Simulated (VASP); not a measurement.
# A VASP study of HfN2 (PBEsol): structure first, properties next, part 2 of 6

Wanted: the relaxed cell of HfN2 and its properties. The cell is invented: it takes the structure of a Materials Project entry for WN2 (space group 187 there), with some of its atoms replaced by other elements, volume scaled by an estimate. It may not be a known or stable phase.

VASP 6.6.1, plane waves and PAW; the level of theory is named at each step.

Still holding for the runs below: The k-mesh is coarse for a metal.

So far. Step 2 (Relaxing cell and atoms (PBEsol)): It ends with a largest force of 0.007 eV/Å and a pressure of -0.01 GPa.

## Step 3: Second relaxation

Level of this step: PBEsol; plane waves and PAW (Hf_pv, N); invented cell (VASP).

A relaxation keeps the plane waves of the cell it began with, so it is repeated from the new cell, on a basis made for it. The mesh changes with the cell too.

INCAR reads:

```
SYSTEM = HfN2
PREC = Accurate
ENCUT = 520
EDIFF = 1E-06
NELM = 100
ISMEAR = 0
SIGMA = 0.05
LREAL = .FALSE.
ALGO = Normal
GGA = PS
LORBIT = 11
LWAVE = .FALSE.
LCHARG = .FALSE.
IBRION = 2
NSW = 60
ISIF = 3
EDIFFG = -0.01
```

POSCAR reads:

```
HfN2
1.0
    3.1974344228     -0.0000001051      0.0000000000
   -1.5987178879      2.7690590463      0.0000000000
    0.0000000000      0.0000000000      3.7698323808
Hf N
1 2
Direct
    0.6666666700      0.3333333300      0.5000000000
    0.0000000000      0.0000000000      0.8130225613
    0.0000000000      0.0000000000      0.1869774387
```

KPOINTS reads:

```
Automatic mesh
0
Gamma
8 8 6
0 0 0
```

The projector-augmented-wave data sets are Hf_pv and N (PBE family, release 64).

On the command line:

```console
$ mpirun -np 1 vasp_std
```

The log of the run:

```text
[banner, memory and clock lines left out]
running    1 mpi-ranks, on    1 nodes
 distrk:  each k-point on    1 cores,    1 groups
 distr:  one band on    1 cores,    1 groups

 POSCAR found type information on POSCAR HfN
 POSCAR found :  2 types and       3 ions
 [... a notice as in an earlier step ...]

 LDA part: xc-table for (Slater+PW92), standard interpolation
 POSCAR, INCAR and KPOINTS ok, starting setup
 FFT: planning ... GRIDC
 FFT: planning ... GRID_SOFT
 FFT: planning ... GRID
 WAVECAR not read
 entering main loop
       N       E                     dE             d eps       ncg     rms          rms(c)
DAV:   1     0.642930354287E+02    0.64293E+02   -0.11395E+04  1128   0.139E+03
DAV:   2    -0.306032340028E+02   -0.94896E+02   -0.92657E+02  1404   0.292E+02
DAV:   3    -0.341122102828E+02   -0.35090E+01   -0.35025E+01  1540   0.516E+01
DAV:   4    -0.341345735436E+02   -0.22363E-01   -0.22361E-01  1318   0.459E+00
DAV:   5    -0.341349166900E+02   -0.34315E-03   -0.34311E-03  1570   0.485E-01    0.577E+01
DAV:   6    -0.304972346804E+02    0.36377E+01   -0.22635E+01  1342   0.274E+01    0.477E+01
DAV:   7    -0.303310007323E+02    0.16623E+00   -0.24379E+00  1348   0.101E+01    0.259E+01
DAV:   8    -0.302745071097E+02    0.56494E-01   -0.61301E-01  1458   0.507E+00    0.339E+00
DAV:   9    -0.302578980844E+02    0.16609E-01   -0.95698E-02  1366   0.221E+00    0.205E+00
DAV:  10    -0.302567642941E+02    0.11338E-02   -0.61443E-03  1450   0.555E-01    0.457E-01
DAV:  11    -0.302566693262E+02    0.94968E-04   -0.65296E-04  1396   0.184E-01    0.451E-01
DAV:  12    -0.302566767440E+02   -0.74178E-05   -0.10565E-04  1452   0.714E-02    0.581E-02
DAV:  13    -0.302566774938E+02   -0.74981E-06   -0.22893E-06  1322   0.137E-02
   1 F= -.30256677E+02 E0= -.30256039E+02  d E =-.302567E+02
 curvature:   0.00 expect dE= 0.000E+00 dE for cont linesearch  0.000E+00
 trial: gam= 0.00000 g(F)=  0.158E-02 g(S)=  0.476E-01 ort = 0.000E+00 (trialstep = 0.100E+01)
 search vector abs. value=  0.491E-01
 bond charge predicted
       N       E                     dE             d eps       ncg     rms          rms(c)
DAV:   1    -0.304027323645E+02   -0.14606E+00   -0.44356E+00  1156   0.194E+01    0.710E+00
DAV:   2    -0.302845053441E+02    0.11823E+00   -0.44774E-01  1336   0.480E+00    0.197E+00
DAV:   3    -0.302557339556E+02    0.28771E-01   -0.64601E-02  1360   0.196E+00    0.162E+00
DAV:   4    -0.302502392315E+02    0.54947E-02   -0.19606E-02  1366   0.115E+00    0.101E+00
DAV:   5    -0.302502542116E+02   -0.14980E-04   -0.35033E-04  1420   0.172E-01    0.944E-01
DAV:   6    -0.302501405330E+02    0.11368E-03   -0.38107E-04  1414   0.109E-01    0.165E-01
DAV:   7    -0.302501373929E+02    0.31401E-05   -0.31341E-05  1312   0.474E-02    0.975E-02
DAV:   8    -0.302501383030E+02   -0.91005E-06   -0.22659E-06   948   0.142E-02
   2 F= -.30250138E+02 E0= -.30249722E+02  d E =0.653919E-02
[...]
3 F= -.30267294E+02 E0= -.30266857E+02  d E =-.106166E-01
[...]
4 F= -.30267608E+02 E0= -.30267123E+02  d E =-.314077E-03
[...]
5 F= -.30267968E+02 E0= -.30267508E+02  d E =-.673985E-03
[...]
6 F= -.30267940E+02 E0= -.30267503E+02  d E =0.278894E-04
 trial-energy change:    0.000028  1 .order    0.000033   -0.000145    0.000211
 step:   0.3479(harm=  0.3315)  dis= 0.00074  next Energy=   -30.268000 (dE=-0.315E-04)
 bond charge predicted
       N       E                     dE             d eps       ncg     rms          rms(c)
DAV:   1    -0.302680037190E+02   -0.63503E-04   -0.85489E-03  1162   0.732E-01    0.110E-01
DAV:   2    -0.302680025496E+02    0.11694E-05   -0.11816E-04  1480   0.909E-02    0.514E-02
DAV:   3    -0.302679994334E+02    0.31162E-05   -0.79322E-06  1366   0.229E-02    0.224E-02
DAV:   4    -0.302679989924E+02    0.44095E-06   -0.17148E-06   674   0.119E-02
   7 F= -.30267999E+02 E0= -.30267551E+02  d E =-.309065E-04
 curvature:  -0.18 expect dE=-0.991E-07 dE for cont linesearch -0.120E-08
 trial: gam= 0.00787 g(F)=  0.361E-07 g(S)=  0.527E-06 ort =-0.114E-05 (trialstep = 0.720E+00)
 search vector abs. value=  0.557E-06
 reached required accuracy - stopping structural energy minimisation
```

It took 50 s on 1 MPI rank of Intel Xeon Platinum 8488C (Sapphire Rapids), shared host; peak memory 0.16 GiB.

OUTCAR, selected parts (step 3):

```text
  LATTYP: Found a hexagonal cell.
 ALAT       =     3.1974344228
 C/A-ratio  =     1.1790178882

The static configuration has the point symmetry D_3h.

 Found     40 irreducible k-points:

   k-points           NKPTS =     40   k-points in BZ     NKDIM =     40   number of bands    NBANDS=     14

   dimension x,y,z NGX =    24 NGY =   24 NGZ =   28
   dimension x,y,z NGXF=    48 NGYF=   48 NGZF=   56

   ENCUT  =  520.0 eV  38.22 Ry    6.18 a.u.   5.95  5.95  7.01*2*pi/ulx,y,z

   NELECT =      20.0000    total number of electrons

 E-fermi :   5.7977

 k-point     1 :       0.0000    0.0000    0.0000
  band No.  band energies     occupation
    ...
      6      -3.3161      2.00000
      7       0.6417      2.00000
      8       0.6417      2.00000
      9       5.3384      2.00000
     10       5.3384      2.00000
     11       6.2956      0.00000
     12       9.1078      0.00000
     13       9.7713      0.00000
     14       9.7713      0.00000

 k-point     2 :       0.1250    0.0000    0.0000
  band No.  band energies     occupation
    ...
      6      -3.1037      2.00000
      7       0.1454      2.00000
      8       0.7613      2.00000
      9       5.0972      2.00000
     10       5.3188      2.00000
     11       6.4104      0.00000
     12       8.5430      0.00000
     13       9.8882      0.00000
     14      11.1839      0.00000

  Total       -0.0036020     -0.0036020     -0.0026075      0.0000000      0.0000000      0.0000000
  in kB       -0.1695689     -0.1695689     -0.1227509      0.0000000      0.0000000      0.0000000
  external PRESSURE =      -0.1539629 kB  Pullay stress =       0.0000000 kB

  energy-cutoff  :      520.00
  volume of cell :       34.03
      direct lattice vectors                 reciprocal lattice vectors
     3.226795180 -0.000000114  0.000000000     0.309905019  0.178923848  0.000000000
    -1.613398280  2.794486200 -0.000000000     0.000000013  0.357847543  0.000000000
    -0.000000000 -0.000000000  3.774240886    -0.000000000  0.000000000  0.264953942

 POSITION                                       TOTAL-FORCE (eV/Angst)
 -----------------------------------------------------------------------------------
      1.61340      0.93150      1.88712        -0.000000     -0.000000      0.000000
     -0.00000     -0.00000      3.06395        -0.000000     -0.000000      0.000612
      1.61340      2.79449      0.71029         0.000000      0.000000     -0.000612
 -----------------------------------------------------------------------------------
    total drift:                               -0.000027      0.000016      0.000000

  FREE ENERGIE OF THE ION-ELECTRON SYSTEM (eV)
  ---------------------------------------------------
  free  energy   TOTEN  =       -30.2679989924 eV

  energy  without entropy=      -30.2671029364  energy(sigma->0) =      -30.26755096

 total charge
# of ion       s       p       d       tot
------------------------------------------
    1        0.331   6.648   1.664   8.644
    2        1.230   2.519   0.000   3.749
    3        1.230   2.519   0.000   3.749
--------------------------------------------------
tot          2.790  11.687   1.664  16.142

[... 2 parts as in an earlier step ...]

[... 7 further parts left out ...]
```

Relaxation path:

| step | energy less that of the first step (eV) | largest force (eV/Å) | pressure (GPa) | volume (Å³) |
| --- | --- | --- | --- | --- |
| 1 | 0.0000 | 0.1281 | 4.59 | 33.38 |
| 2 | 0.0065 | 0.0891 | -6.13 | 34.94 |
| 3 | -0.0106 | 0.0382 | -0.34 | 34.05 |
| 4 | -0.0109 | 0.0418 | 0.19 | 34.03 |
| 5 | -0.0113 | 0.0411 | -0.04 | 34.04 |
| 6 | -0.0113 | 0.0594 | 0.06 | 34.03 |
| 7 | -0.0113 | 0.0006 | -0.02 | 34.03 |

| conventional cell, symmetrised | before | after | change |
| --- | --- | --- | --- |
| a (Å) | 3.197 | 3.227 | +0.9 % |
| b (Å) | 3.197 | 3.227 | +0.9 % |
| c (Å) | 3.770 | 3.774 | +0.1 % |
| volume (Å³/atom) | 11.13 | 11.34 | +2.0 % |

The relaxed structure:

```cif
data_structure
_symmetry_space_group_name_H-M 'P 1'
_symmetry_Int_Tables_number 1
_cell_length_a 3.2268
_cell_length_b 3.2268
_cell_length_c 3.7742
_cell_angle_alpha 90.000
_cell_angle_beta 90.000
_cell_angle_gamma 120.000
_cell_volume 34.03
loop_
_atom_site_label
_atom_site_type_symbol
_atom_site_fract_x
_atom_site_fract_y
_atom_site_fract_z
_atom_site_occupancy
Hf1 Hf 0.66667 0.33333 0.50000 1
N2 N 0.00000 0.00000 0.81181 1
N3 N 0.00000 0.00000 0.18819 1
```

This step gave:

```
irreducible k-points            : 40
free energy (TOTEN)             : -30.27 eV
energy at zero smearing         : -30.27 eV
Fermi energy                    : 5.798 eV
pressure                        : -0.01540 GPa
SCF cycles over all ionic steps : 48
```

It ends with a largest force of 0.001 eV/Å and a pressure of -0.02 GPa.

## Step 4: Single point with fields (PBEsol)

A single point on the relaxed cell gives a clean self-consistent state, with density, ELF and potential written out.

Changes to INCAR since step 3:

```diff
@@ -12,6 +12,5 @@
 LWAVE = .FALSE.
-LCHARG = .FALSE.
-IBRION = 2
-NSW = 60
-ISIF = 3
-EDIFFG = -0.01
+LCHARG = .TRUE.
+ISIF = 2
+LELF = .TRUE.
+LVHAR = .TRUE.
```

POSCAR reads:

```
HfN2
1.0
    3.2267951798     -0.0000001142      0.0000000000
   -1.6133982797      2.7944862001      0.0000000000
    0.0000000000      0.0000000000      3.7742408865
Hf N
1 2
Direct
    0.6666666700      0.3333333300      0.5000000000
    0.0000000000      0.0000000000      0.8118065567
    0.0000000000      0.0000000000      0.1881934433
```

KPOINTS is that of step 3.

On the command line:

```console
$ mpirun -np 1 vasp_std
```

The log of the run:

```text
[... set-up lines as in an earlier step ...]
 entering main loop
       N       E                     dE             d eps       ncg     rms          rms(c)
DAV:   1     0.641704250778E+02    0.64170E+02   -0.11191E+04  1120   0.138E+03
DAV:   2    -0.307115802253E+02   -0.94882E+02   -0.92441E+02  1390   0.294E+02
DAV:   3    -0.341570735734E+02   -0.34455E+01   -0.34387E+01  1516   0.521E+01
DAV:   4    -0.341819029824E+02   -0.24829E-01   -0.24820E-01  1372   0.479E+00
DAV:   5    -0.341822613671E+02   -0.35838E-03   -0.35834E-03  1522   0.502E-01    0.556E+01
DAV:   6    -0.305025581811E+02    0.36797E+01   -0.22908E+01  1366   0.273E+01    0.464E+01
DAV:   7    -0.303374458379E+02    0.16511E+00   -0.23464E+00  1360   0.994E+00    0.259E+01
DAV:   8    -0.302866352514E+02    0.50811E-01   -0.59491E-01  1464   0.504E+00    0.355E+00
DAV:   9    -0.302694309447E+02    0.17204E-01   -0.97379E-02  1366   0.223E+00    0.197E+00
DAV:  10    -0.302686638965E+02    0.76705E-03   -0.60425E-03  1420   0.563E-01    0.249E-01
DAV:  11    -0.302686046624E+02    0.59234E-04   -0.51982E-04  1444   0.175E-01    0.453E-01
DAV:  12    -0.302686153443E+02   -0.10682E-04   -0.12181E-04  1436   0.743E-02    0.664E-02
DAV:  13    -0.302686156588E+02   -0.31449E-06   -0.26177E-06  1328   0.144E-02
   1 F= -.30268616E+02 E0= -.30268168E+02  d E =-.895626E-03
```

Wall time 10 s (1 MPI rank); peak memory 0.15 GiB.

Parts of OUTCAR (step 4):

```text
  LATTYP: Found a hexagonal cell.
 ALAT       =     3.2267951798
 C/A-ratio  =     1.1696561685

The static configuration has the point symmetry D_3h.

 Found     40 irreducible k-points:

   ENCUT  =  520.0 eV  38.22 Ry    6.18 a.u.   6.00  6.00  7.02*2*pi/ulx,y,z

   NELECT =      20.0000    total number of electrons

 E-fermi :   5.7975

 k-point     1 :       0.0000    0.0000    0.0000
  band No.  band energies     occupation
    ...
      6      -3.3162      2.00000
      7       0.6415      2.00000
      8       0.6415      2.00000
      9       5.3381      2.00000
     10       5.3381      2.00000
     11       6.2950      0.00000
     12       9.1078      0.00000
     13       9.7711      0.00000
     14       9.7711      0.00000

 k-point     2 :       0.1250   -0.0000    0.0000
  band No.  band energies     occupation
    ...
      6      -3.1039      2.00000
      7       0.1451      2.00000
      8       0.7610      2.00000
      9       5.0969      2.00000
     10       5.3185      2.00000
     11       6.4099      0.00000
     12       8.5428      0.00000
     13       9.8880      0.00000
     14      11.1838      0.00000

  Total        0.0051287      0.0051287     -0.0028190     -0.0000000      0.0000000     -0.0000000
  in kB        0.2414423      0.2414422     -0.1327083     -0.0000001      0.0000000     -0.0000000
  external PRESSURE =       0.1167254 kB  Pullay stress =       0.0000000 kB

  energy-cutoff  :      520.00
  volume of cell :       34.03
      direct lattice vectors                 reciprocal lattice vectors
     3.226795180 -0.000000114  0.000000000     0.309905019  0.178923848  0.000000000
    -1.613398280  2.794486200  0.000000000     0.000000013  0.357847543  0.000000000
     0.000000000  0.000000000  3.774240886     0.000000000  0.000000000  0.264953942

 POSITION                                       TOTAL-FORCE (eV/Angst)
 -----------------------------------------------------------------------------------
      1.61340      0.93150      1.88712        -0.000000      0.000000      0.000000
      0.00000      0.00000      3.06395         0.000000     -0.000000      0.001328
      0.00000      0.00000      0.71029         0.000000     -0.000000     -0.001328
 -----------------------------------------------------------------------------------
    total drift:                               -0.000027      0.000016      0.000000

  FREE ENERGIE OF THE ION-ELECTRON SYSTEM (eV)
  ---------------------------------------------------
  free  energy   TOTEN  =       -30.2686156588 eV

  energy  without entropy=      -30.2677200325  energy(sigma->0) =      -30.26816785

 total charge
# of ion       s       p       d       tot
------------------------------------------
    1        0.331   6.648   1.664   8.644
    2        1.229   2.520   0.000   3.749
    3        1.229   2.520   0.000   3.749
--------------------------------------------------
tot          2.790  11.688   1.664  16.142

[... 3 parts as in an earlier step ...]

[... 7 further parts left out ...]
```

This step gave:

| Property | Result |
| --- | --- |
| SCF cycles | 13 |
| pressure | 0.01167 GPa |

Valence electrons inside each PAW sphere by angular momentum. Sphere charges, by row:

| atom | s (e) | p (e) | d (e) | tot (e) |
| --- | --- | --- | --- | --- |
| Hf1 | 0.331 | 6.648 | 1.664 | 8.644 |
| N2 | 1.229 | 2.52 | 0 | 3.749 |
| N3 | 1.229 | 2.52 | 0 | 3.749 |

ELF in the ac plane at fractional y = 0.000, with atoms of N within 0.2 Å of it. It is the smooth field of the valence electrons, not physical close to the nuclei.

Values, 16 rows by 14 columns, each cell a mean:
```
0.71 0.70 0.64 0.50 0.33 0.16 0.06 0.04 0.07 0.19 0.36 0.53 0.66 0.70
0.30 0.51 0.70 0.71 0.57 0.31 0.11 0.06 0.12 0.37 0.61 0.72 0.69 0.46
0.13 0.44 0.77 0.83 0.72 0.40 0.14 0.07 0.16 0.48 0.76 0.83 0.74 0.38
0.35 0.61 0.83 0.86 0.72 0.36 0.13 0.08 0.14 0.44 0.76 0.86 0.81 0.56
0.65 0.75 0.84 0.80 0.55 0.24 0.13 0.11 0.13 0.29 0.61 0.81 0.83 0.73
0.66 0.68 0.67 0.53 0.29 0.17 0.18 0.20 0.18 0.18 0.33 0.56 0.68 0.68
0.33 0.33 0.30 0.21 0.14 0.17 0.26 0.30 0.25 0.16 0.15 0.23 0.31 0.33
0.13 0.13 0.13 0.11 0.11 0.18 0.29 0.34 0.28 0.16 0.10 0.11 0.13 0.13
0.29 0.29 0.26 0.19 0.13 0.18 0.27 0.31 0.26 0.16 0.14 0.21 0.27 0.29
0.61 0.63 0.61 0.47 0.26 0.17 0.20 0.22 0.19 0.17 0.29 0.50 0.62 0.63
0.69 0.76 0.82 0.76 0.50 0.21 0.13 0.12 0.14 0.26 0.56 0.78 0.82 0.74
0.41 0.64 0.84 0.86 0.71 0.34 0.13 0.08 0.14 0.42 0.75 0.86 0.82 0.60
0.14 0.46 0.78 0.84 0.73 0.40 0.14 0.08 0.16 0.49 0.76 0.84 0.75 0.39
0.26 0.48 0.71 0.73 0.60 0.32 0.11 0.06 0.13 0.39 0.64 0.74 0.69 0.44
0.65 0.67 0.65 0.54 0.36 0.18 0.07 0.04 0.08 0.22 0.40 0.56 0.66 0.67
0.84 0.76 0.59 0.39 0.22 0.10 0.04 0.03 0.05 0.12 0.25 0.42 0.62 0.79
```
Columns run along a (3.2 Å), rows up along c (3.8 Å). Atoms in or near the plane, at fractional coordinates: N at (0.00, 0.81), N at (0.00, 0.19).

Electrostatic potential energy in the ac plane at fractional y = 0.000, with atoms of N within 0.2 Å of it. With pseudopotentials it is smooth inside the atoms' cores, unlike the true potential.

Ten even steps from '0' (-53 eV) to '9' (2 eV):
```
23689999999999863
00179999999999710
31058999999998501
31058999999998501
00169999889999610
12689988888899862
78899887777889988
99998877777788999
99998877777788999
99998877777788999
99998877777788999
78899887777889988
12689988888899862
00169999889999610
31058999999998501
31058999999998501
00179999999999710
23689999999999863
67889999999999887
```
Columns run along a (3.2 Å; values clipped at the 3rd and 97th percentile), rows up along c (3.8 Å). Atoms in or near the plane, at fractional coordinates: N at (0.00, 0.81), N at (0.00, 0.19).

Valence density in the ac plane at fractional y = 0.000, with atoms of N within 0.2 Å of it. It is the smooth field of the valence electrons, not physical close to the nuclei.

Ten even steps from '0' (0.1 e/Å³) to '9' (3.8 e/Å³):
```
65321000000001235
77531000000001357
89742000000002479
99842100000012489
88632100000012368
55421000000001245
22211000000001122
11100000110000011
00000001111000000
00000001111000000
11100000110000011
22211000000001122
55421000000001245
88632100000012368
99842100000012489
89742000000002479
77531000000001357
65321000000001235
54310000000000134
```
Columns run along a (3.2 Å), rows up along c (3.8 Å). Atoms in or near the plane, at fractional coordinates: N at (0.00, 0.81), N at (0.00, 0.19).

In this run the pressure is 0.01 GPa, small enough to go on; single stress components reach 0.02 GPa.

## Going back: the electronic cycle stopped too early and LASPH was left off

The electronic cycle of the run in step 4 ended like this:

```text
DAV:  11    -0.302686046624E+02    0.59234E-04   -0.51982E-04  1444   0.175E-01    0.453E-01
DAV:  12    -0.302686153443E+02   -0.10682E-04   -0.12181E-04  1436   0.743E-02    0.664E-02
DAV:  13    -0.302686156588E+02   -0.31449E-06   -0.26177E-06  1328   0.144E-02
```

It met EDIFF = 1e-06 eV while the density's residual, rms(c) in the last column, was still 0.0066. EDIFF only tests the change in energy from one step to the next, and that can pause while the density is still moving.

The input of the same run doesn't set LASPH, which is off by default. Inside the PAW spheres, exchange and correlation then miss part of what the density's non-spherical shape contributes. That usually matters most for d and f shells, such as those of Hf, and VASP doesn't warn of it.

The rerun has a tighter EDIFF and turns LASPH on. Its thresholds are tighter too, and the first input is also run with tightened thresholds, to tell their effect from the setting's. Changes to INCAR:

```diff
-EDIFF = 1E-06
+EDIFF = 1E-09
-NELM = 100
+NELM = 300
+LASPH = .TRUE.
```

Started by `mpirun -np 2 vasp_std`, it ends with:

```text
DAV:  15    -0.302770631597E+02   -0.21359E-07   -0.32888E-07  1414   0.345E-03    0.227E-03
DAV:  16    -0.302770631641E+02   -0.43676E-08   -0.95266E-09  1372   0.804E-04    0.522E-04
DAV:  17    -0.302770631634E+02    0.71600E-09   -0.33756E-09  1046   0.362E-04
   1 F= -.30277063E+02 E0= -.30276623E+02  d E =-.880905E-03
```

The runs of the test:

| run | EDIFF (eV) | last rms(c) | LASPH | pressure (GPa) | largest force (eV/Å) | wall time |
| --- | --- | --- | --- | --- | --- | --- |
| first run | 1e-06 | 6.6e-03 | off | 0.01 | 0.001 | 10 s |
| tighter thresholds | 1e-08 | 2.5e-04 | off | 0.01 | 0.002 | 9.4 s |
| test | 1e-08 | 2.3e-04 | on | 0.01 | 0.024 | 12 s |
| rerun | 1e-09 | 5.2e-05 | on | 0.01 | 0.024 | 14 s |

The last step of the series changes these results by at most 0.01 GPa and 0.001 eV/Å, which is about how well the rerun is converged in these settings. The first run was on 1 MPI rank of Intel Xeon Platinum 8488C (Sapphire Rapids), shared host. The new runs used another build of VASP 6.6.1, on 2 MPI ranks of AMD EPYC (Zen 4) in a virtual machine, shared host.

The largest force goes from 0.001 to 0.024 eV/Å. Single force components change by up to 0.025 eV/Å. The new values replace the first ones. The other numbers above are still those of the first settings.

[end of part 2 of 6]

[Lines on the potential files, build, host, timing and source positions are cut from VASP's logs without a mark.]

[Logs are printed without paths, hosts, clocks, repeated set-up lines and the standing remarks that a program may print on its own settings, such as how far it seeks lower states.]

[Hosts, paths, dates, database ids (printed as entryN), source tags and the programs' standing remarks are cut or masked in the printed files.]

[In band tables of VASP the shares of atoms and orbitals are scaled to a sum of 1 inside the atoms' spheres.]
